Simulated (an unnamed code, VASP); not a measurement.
# As in two plane-wave programs, part 2 of 2

One calculation is typed for both programs; each brings its own data sets. How far apart do they land? The cell is taken from a series of runs on this material, whose earlier steps may have relaxed, scaled, displaced or heated it; both programs get it as it stands.

VASP 6.6.1 and the unnamed code.

So far: Set-up; VASP: zone-centre phonons, PBE, pair 1; the unnamed code: zone-centre phonons, PBE, pair 1.

**4. Comparison**

Known differences besides the potentials themselves: fixed occupations in the unnamed code, narrow Gaussian smearing in VASP; the unnamed code cuts the interaction across the vacuum, VASP repeats the sheet with a dipole correction (LDIPOL); the data sets hold 30 valence electrons in the unnamed code (on its PAW soft_1 files) and 10 in VASP; the cutoff is 420 eV in the unnamed code and 500 eV in VASP. Total energies have different zeros and are not compared.

Compared:

```csv
quantity,unnamed code,VASP,difference
optical mode 1 (cm⁻¹),223.3,225.6,-1.00 %
optical mode 2 (cm⁻¹),232.7,235.0,-0.98 %
optical mode 3 (cm⁻¹),295.2,298.2,-1.01 %
```

Modes are paired by rising frequency, not by their patterns, so a pair may set unlike modes beside each other; they are those without the splitting of longitudinal modes. Where the cell holds vacuum, a pressure given here is an average over it and none of the material.

**5. VASP: zone-centre phonons, PBE, pair 2**

Second derivatives magnify differences that forces hide, and they need a tight electronic threshold.

INCAR reads:

```
SYSTEM = As
PREC = Accurate
ENCUT = 500
EDIFF = 1E-08
NELM = 120
ISMEAR = 0
SIGMA = 0.01
LREAL = .FALSE.
ALGO = Normal
GGA = PE
NBANDS = 11
LORBIT = 11
LWAVE = .FALSE.
LCHARG = .FALSE.
ISIF = 2
LDIPOL = .TRUE.
IDIPOL = 3
DIPOL = 0.5 0.5 0.376
LVHAR = .TRUE.
IBRION = 8
LASPH = .TRUE.
GGA_COMPAT = .FALSE.
EFERMI = MIDGAP
NELMDL = -8
KPAR = 2
```

POSCAR reads:

```
As
1.0
    3.7865506770      0.0000000000      0.0000000000
   -1.8932753385      3.1230943609      0.0000000000
    0.0000000000      0.0000000000     26.5800000000
As
2
Direct
    0.3318114073      0.6636228146      0.4019324336
    0.6681885927      0.3363771854      0.3505130141
```

KPOINTS reads:

```
Automatic mesh
0
Gamma
9 9 1
0 0 0
```

Potentials, in the order of the species: As (PBE family, release 64).

Started as:

```
> mpirun -np 2 vasp_std
```

Numbers of over 12 decimals in the logs are rounded to 6 here.

Log:

```text
[... set-up lines as in an earlier step ...]
 entering main loop
       N       E                     dE             d eps       ncg     rms          rms(c)
DAV:   1     0.627464534807E+02    0.62746E+02   -0.27215E+03   550   0.556E+02
DAV:   2    -0.272358197416E+01   -0.65470E+02   -0.59084E+02   874   0.920E+01
DAV:   3    -0.929003733531E+01   -0.65665E+01   -0.65575E+01   852   0.399E+01
DAV:   4    -0.934761985313E+01   -0.57583E-01   -0.57561E-01   739   0.443E+00
[...]
DAV:  24    -0.929194196825E+01   -0.90610E-07   -0.75408E-10   699   0.728E-05    0.998E-06
DAV:  25    -0.929194198611E+01   -0.17864E-07    0.42934E-10   639   0.285E-05    0.381E-06
DAV:  26    -0.929194199035E+01   -0.42364E-08    0.56103E-10   507   0.112E-05
   1 F= -.92919420E+01 E0= -.92919420E+01  d E =0.000000E+00
 Linear response reoptimize wavefunctions to high precision
DAV:   1    -0.929194199161E+01   -0.12633E-08    0.58366E-10   653   0.564E-06
DAV:   2    -0.929194199162E+01   -0.10004E-10    0.58784E-10   460   0.978E-07
 Linear response DOF=           3
 Linear response progress:
[...]
RMM:   8    -0.378841170581E-01    0.53773E-06   -0.22691E-09  1046   0.325E-04    0.316E-05
RMM:   9    -0.378841566648E-01   -0.39607E-07   -0.16457E-10  1055   0.667E-05    0.999E-06
RMM:  10    -0.378841529938E-01    0.36710E-08   -0.92645E-11  1060   0.266E-05    0.284E-06
 first order change of Fermi-energy  -0.21282E+00
 force on displaced ion       1 direction 2 :   0.000  -7.563   0.454
 Linear response progress:
  Degree of freedom:   3/  3
       N       E                     dE             d eps       ncg     rms          rms(c)
RMM:   1    -0.617139023280E-01   -0.61714E-01    0.24273E-02  1281   0.937E-01
RMM:   2    -0.604541625635E-01    0.12597E-02   -0.12380E-03  1024   0.213E-01    0.143E-01
RMM:   3    -0.584655629376E-01    0.19886E-02   -0.35337E-03  1010   0.188E-01    0.849E-02
RMM:   4    -0.580657626200E-01    0.39980E-03   -0.17745E-04   985   0.618E-02    0.423E-02
[...]
RMM:  21    -0.582221656547E-01   -0.27730E-07    0.93593E-10   928   0.274E-06    0.478E-07
RMM:  22    -0.582221859748E-01   -0.20320E-07   -0.59252E-10   907   0.304E-06    0.205E-07
RMM:  23    -0.582221861027E-01   -0.12784E-09   -0.69987E-10   849   0.200E-06    0.146E-07
 first order change of Fermi-energy   0.28181E+01
 force on displaced ion       1 direction 3 :  -0.000   0.451 -12.050
 Linear response finished
```

From OUTCAR (step 5):

```text
  Total       -1.5424011     -0.2815300      0.0978666      0.0000000     -0.0066658      0.0000000
  in kB       -7.8618375     -1.4349983      0.4988398      0.0000000     -0.0339766      0.0000000
  external PRESSURE =      -2.9326653 kB  Pullay stress =       0.0000000 kB

 POSITION                                       TOTAL-FORCE (eV/Angst)
 -----------------------------------------------------------------------------------
      0.00000      2.07256     10.68336         0.000000     -0.004833      0.072948
      1.89328      1.05054      9.31664         0.000000      0.004833     -0.072948
 -----------------------------------------------------------------------------------
    total drift:                               -0.000000     -0.000000      0.000001

[... 1 part as in an earlier step ...]

[... 1 further part left out ...]
```

**6. The unnamed code: zone-centre phonons, PBE, pair 2**

The same cell, functional and mesh now go to the unnamed code, which takes its cutoff from its data sets.

The cell is taken from a series of runs on this material, whose earlier steps may have relaxed, scaled, displaced or heated it; both programs get it as it stands.

input.yaml reads:

```yaml
crystal:
  lattice:
    - [3.786550677, 0.0, 0.0]
    - [-1.8932753385, 3.1230943609, 0.0]
    - [0.0, 0.0, 26.58]
  atoms:
    - { symbol: As, position: [0.3318114073, 0.6636228146, 0.4019324336] }
    - { symbol: As, position: [0.6681885927, 0.3363771854, 0.3505130141] }
  periodic: [true, true, false]
kpoints:
  mp_grid: { grid: [9, 9, 1] }
hamiltonian:
  xc: pbe
  pseudopotentials: { kind: paw, paw: { folder: soft_1 } }
scf:
  occupations: { method: fixed }
output:
  eigenvalues: true
phonons:
  method: dfpt
```

Started as:

```
> dft run input.yaml --threads 4 --pin off --max-ram 16384MiB --backend cpu --events-out ev --progress --plain --runs-dir out
```

Log:

```text
[...]
Crystal: 2 atoms, lattice volume = 314.329 Å³
Basis set: ecut = 420 eV, 6121 PW (Γ), exchange–correlation on 54×54×360 points (8 copies of the dense FFT grid, shifted against one another)
Bands: 19, of which v1, the nominal top of the filled ones, is band 15 counted from 1 (14 counted from 0)
Symmetry: 4 space group operations
[...]
k-point 2: bands = [... 11 lower, -12.6151, -8.1338, -6.7900, -5.6161, -3.8526, -1.4057, -1.1801, 0.1953]
  k-point 24: bands = [... 11 lower, -13.6830, -8.5691, -8.3522, -6.1430, -2.3691, -2.1339, -0.5914, 1.4499]
[...]
ASR residual: 5.692e-5 → 0.000e0 eV/Å²; symmetrization residual: 4.038e-6 eV/Å²
[...]
ASR residual per site (eV/Å²): 4.12e-5 5.69e-5
  Γ frequencies (cm⁻¹): 0.00 0.00 0.00 220.20 231.38 293.37
[...]
[key lines of the parts left out:]
SCF converged after 9 iterations
Free energy (F): -9712.239244 eV
Fermi energy:    -5.443249 eV
```

The job ended after 21 s (4 threads of Intel Xeon Platinum 8488C (Sapphire Rapids), shared host; peak memory 1 GiB).

**7. Differences**

What differs besides the data sets and the points named for the pairs above, as far as they apply: the data sets hold 30 valence electrons in the unnamed code (on its PAW soft_1 files) and 10 in VASP. Total energies have different zeros and are not compared.

Both answers:

```csv
quantity,unnamed code,VASP,difference
optical mode 1 (cm⁻¹),220.2,222.5,-1.03 %
optical mode 2 (cm⁻¹),231.4,233.6,-0.95 %
optical mode 3 (cm⁻¹),293.4,296.3,-0.99 %
```

Modes are paired by rising frequency, not by their patterns, so a pair may set unlike modes beside each other; they are those without the splitting of longitudinal modes. Where the cell holds vacuum, a pressure given here is an average over it and none of the material.

**8. The unnamed code: zone-centre phonons, PBE, pair 3**

Second derivatives magnify differences that forces hide, and they need a tight electronic threshold.

The cell is taken from a series of runs on this material, whose earlier steps may have relaxed, scaled, displaced or heated it; both programs get it as it stands.

input.yaml, the sections that differ from step 6:

```yaml
crystal:
  lattice:
    - [3.60623874, 0.0, 0.0]
    - [-1.80311937, 3.2792490789, 0.0]
    - [0.0, 0.0, 26.58]
  atoms:
    - { symbol: As, position: [0.3345098214, 0.6690196429, 0.4019351785] }
    - { symbol: As, position: [0.6654901786, 0.3309803571, 0.3505102692] }
  periodic: [true, true, false]
# kpoints, hamiltonian, scf, output, phonons: as in step 6
```

Log:

```text
[...]
Crystal: 2 atoms, lattice volume = 314.329 Å³
Basis set: ecut = 420 eV, 6149 PW (Γ), exchange–correlation on 54×54×360 points (8 copies of the dense FFT grid, shifted against one another)
Bands: 19, of which v1, the nominal top of the filled ones, is band 15 counted from 1 (14 counted from 0)
Symmetry: 4 space group operations
[...]
k-point 2: bands = [... 11 lower, -12.7170, -8.3421, -6.2532, -5.7067, -3.3883, -1.4656, -1.1382, 0.1195]
  k-point 24: bands = [... 11 lower, -13.7247, -8.6334, -8.3781, -6.0752, -2.3861, -2.3135, -1.2074, 1.2634]
[...]
ASR residual: 2.412e-5 → 0.000e0 eV/Å²; symmetrization residual: 4.606e-6 eV/Å²
[...]
ASR residual per site (eV/Å²): 2.41e-5 2.38e-5
  Γ frequencies (cm⁻¹): 0.00 0.00 0.00 219.87 231.84 293.32
[...]
[key lines of the parts left out:]
SCF converged after 9 iterations
Free energy (F): -9712.238164 eV
Fermi energy:    -5.447608 eV
```

Run time: 19 s. Hardware: 4 threads of Intel Xeon Platinum 8488C (Sapphire Rapids), shared host; peak memory 1 GiB.

**9. VASP: zone-centre phonons, PBE, pair 3**

The same cell, functional and mesh now go to VASP, with its own data sets.

INCAR is that of step 5.

POSCAR reads:

```
As
1.0
    3.6062387400      0.0000000000      0.0000000000
   -1.8031193700      3.2792490789      0.0000000000
    0.0000000000      0.0000000000     26.5800000000
As
2
Direct
    0.3345098214      0.6690196429      0.4019351785
    0.6654901786      0.3309803571      0.3505102692
```

KPOINTS is that of step 5.

Started as:

```
> mpirun -np 2 vasp_std
```

Log:

```text
[... set-up lines as in an earlier step ...]
 entering main loop
       N       E                     dE             d eps       ncg     rms          rms(c)
DAV:   1     0.616053655517E+02    0.61605E+02   -0.26447E+03   550   0.550E+02
DAV:   2    -0.283407797406E+01   -0.64439E+02   -0.58496E+02   891   0.928E+01
DAV:   3    -0.926965620507E+01   -0.64356E+01   -0.64217E+01   826   0.397E+01
DAV:   4    -0.934621488296E+01   -0.76559E-01   -0.76539E-01   700   0.487E+00
[...]
DAV:  24    -0.929086046893E+01   -0.98524E-07   -0.92200E-10   645   0.777E-05    0.110E-05
DAV:  25    -0.929086048895E+01   -0.20022E-07    0.39173E-10   630   0.325E-05    0.581E-06
DAV:  26    -0.929086049305E+01   -0.40953E-08    0.55389E-10   484   0.119E-05
   1 F= -.92908605E+01 E0= -.92908605E+01  d E =0.000000E+00
 Linear response reoptimize wavefunctions to high precision
DAV:   1    -0.929086049432E+01   -0.12689E-08    0.57241E-10   685   0.571E-06
DAV:   2    -0.929086049434E+01   -0.17280E-10    0.58484E-10   428   0.994E-07
 Linear response DOF=           3
 Linear response progress:
[...]
RMM:   9    -0.385509096847E-01   -0.31187E-07   -0.50069E-10  1043   0.769E-05    0.903E-06
RMM:  10    -0.385508988360E-01    0.10849E-07   -0.86216E-11  1069   0.252E-05    0.432E-06
RMM:  11    -0.385508957800E-01    0.30560E-08   -0.55838E-11  1030   0.160E-05    0.233E-06
 first order change of Fermi-energy   0.18719E+01
 force on displaced ion       1 direction 2 :   0.000  -6.832  -0.429
 Linear response progress:
  Degree of freedom:   3/  3
       N       E                     dE             d eps       ncg     rms          rms(c)
RMM:   1    -0.616675556746E-01   -0.61668E-01    0.24568E-02  1279   0.937E-01
RMM:   2    -0.604511162063E-01    0.12164E-02   -0.12408E-03  1021   0.212E-01    0.143E-01
RMM:   3    -0.584625572610E-01    0.19886E-02   -0.35366E-03  1007   0.188E-01    0.850E-02
RMM:   4    -0.580623048466E-01    0.40025E-03   -0.17769E-04   984   0.619E-02    0.423E-02
[...]
RMM:  21    -0.582182438044E-01   -0.27109E-07    0.79215E-09   946   0.402E-06    0.469E-07
RMM:  22    -0.582182636555E-01   -0.19851E-07    0.86438E-10   914   0.422E-06    0.197E-07
RMM:  23    -0.582182651245E-01   -0.14690E-08    0.18012E-09   872   0.334E-06    0.126E-07
 first order change of Fermi-energy   0.45525E+01
 force on displaced ion       1 direction 3 :  -0.000  -0.431 -12.056
 Linear response finished
```

From OUTCAR (step 9):

```text
  Total       -0.2106570     -1.6044117      0.0977993      0.0000000      0.0064027      0.0000000
  in kB       -1.0737487     -8.1779142      0.4984970      0.0000000      0.0326357      0.0000000
  external PRESSURE =      -2.9177220 kB  Pullay stress =       0.0000000 kB

 POSITION                                       TOTAL-FORCE (eV/Angst)
 -----------------------------------------------------------------------------------
     -0.00000      2.19388     10.68344         0.000000      0.004663      0.072967
      1.80312      1.08537      9.31656         0.000000     -0.004663     -0.072967
 -----------------------------------------------------------------------------------
    total drift:                                0.000000     -0.000000      0.000001

[... 1 part as in an earlier step ...]

[... 1 further part left out ...]
```

**10. Comparison**

What differs besides the data sets and the points named for the pairs above, as far as they apply: the data sets hold 30 valence electrons in the unnamed code (on its PAW soft_1 files) and 10 in VASP. Total energies have different zeros and are not compared.

The two programs side by side:

```csv
quantity,unnamed code,VASP,difference
optical mode 1 (cm⁻¹),219.9,222.1,-1.02 %
optical mode 2 (cm⁻¹),231.8,234.1,-0.98 %
optical mode 3 (cm⁻¹),293.3,296.3,-0.99 %
```

Modes are paired by rising frequency, not by their patterns, so a pair may set unlike modes beside each other; they are those without the splitting of longitudinal modes. Where the cell holds vacuum, a pressure given here is an average over it and none of the material.

**11. Results**

- r.m.s. difference of the optical zone-centre modes, each program's sorted by frequency (zone-centre phonons, PBE, pair 1): 2.6 cm⁻¹
- difference in optical mode 3 (zone-centre phonons, PBE, pair 1): -1.0 %
- r.m.s. difference of the optical zone-centre modes, each program's sorted by frequency (zone-centre phonons, PBE, pair 2): 2.5 cm⁻¹
- difference in optical mode 1 (zone-centre phonons, PBE, pair 2): -1.0 %
- r.m.s. difference of the optical zone-centre modes, each program's sorted by frequency (zone-centre phonons, PBE, pair 3): 2.5 cm⁻¹
- difference in optical mode 1 (zone-centre phonons, PBE, pair 3): -1.0 %

**Reading.** The r.m.s. difference of the optical zone-centre modes, each program's sorted by frequency is 2.6 cm⁻¹ (zone-centre phonons, PBE, pair 1). The data sets hold unlike numbers of valence electrons (30 in the unnamed code and 10 in VASP), so part of the differences may come from the potentials. Among the rows given in per cent, the largest difference of the zone-centre phonons, PBE, pair 1 pair is in optical mode 3, -1.0 %. Among the rows given in per cent, the largest difference of the zone-centre phonons, PBE, pair 2 pair is in optical mode 1, -1.0 %. Among the rows given in per cent, the largest difference of the zone-centre phonons, PBE, pair 3 pair is in optical mode 1, -1.0 %. 2 further pairs of this series are not shown here. Such differences can come from data sets, numerical settings and the points named under the comparisons, not from the functional's error against experiment.

**A check: the dipole correction in a response run**

The input of VASP's phonon run in step 5 combines linear response (IBRION = 8) with the dipole correction (LDIPOL). VASP doesn't warn of that, but in this version the combination can spoil the modes that move atoms along the normal.

The rerun leaves the dipole correction out. Changes to INCAR:

```diff
-LDIPOL = .TRUE.
-IDIPOL = 3
-DIPOL = 0.5 0.5 0.376
-LVHAR = .TRUE.
-KPAR = 2
+KPAR = 4
```

KPAR shares the k points among the ranks. Before and after:

| run | LDIPOL |
| --- | --- |
| first run | on |
| rerun | off |
| finite displacements | on |

The modes in cm⁻¹, with imaginary ones negative and each column sorted, so that a row need not be the same vibration throughout:

| no. | first run | rerun | finite displacements | unnamed code, unchanged |
| --- | --- | --- | --- | --- |
| 1 | 0.0 | 0.0 | 0.0 | 0.0 |
| 2 | 0.0 | 0.0 | 0.0 | 0.0 |
| 3 | 0.0 | 0.0 | 0.0 | 0.0 |
| 4 | 222.5 | 222.5 | 222.4 | 220.2 |
| 5 | 233.6 | 233.6 | 233.6 | 231.4 |
| 6 | 296.3 | 296.2 | 296.2 | 293.4 |

Finite displacements (IBRION = 6) are an independent check, and do work with the dipole correction. Row by row, the rerun and that check differ by at most 0.1 cm⁻¹. The first run was on 2 MPI ranks of Intel Xeon Platinum 8259CL at 2.50GHz (Skylake/Cascade Lake), shared host. The new runs used another build of VASP 6.6.1, on 4 MPI ranks of AMD EPYC (Zen 3) in a virtual machine, shared host.

Other runs of this study shared this setting, and were rerun too (modes are numbered from the lowest):

| run | quantity | first | rerun |
| --- | --- | --- | --- |
| PBE phonon run, first cell vector 3.606 Å | mode 4 (cm⁻¹) | 225.6 | 225.6 |
|  | mode 5 (cm⁻¹) | 235.0 | 235.0 |
| PBE phonon run, first cell vector 3.606 Å (step 9) | mode 4 (cm⁻¹) | 222.1 | 222.1 |
|  | mode 5 (cm⁻¹) | 234.1 | 234.1 |

Row by row, the first run and the rerun differ by at most 0.2 cm⁻¹. Row by row, the rerun and the unnamed code differ by at most 2.9 cm⁻¹. The other numbers above are still those of the first settings.

[Lines on the potential files, build, host, timing and source positions are cut from VASP's logs without a mark.]

[Logs are printed without paths, hosts, clocks, repeated set-up lines and the standing remarks that a program may print on its own settings, such as how far it seeks lower states.]

[Hosts, paths, dates, database ids (printed as entryN), source tags and the programs' standing remarks are cut or masked in the printed files.]

[VASP runs that did not converge can be left out without a line of their own.]
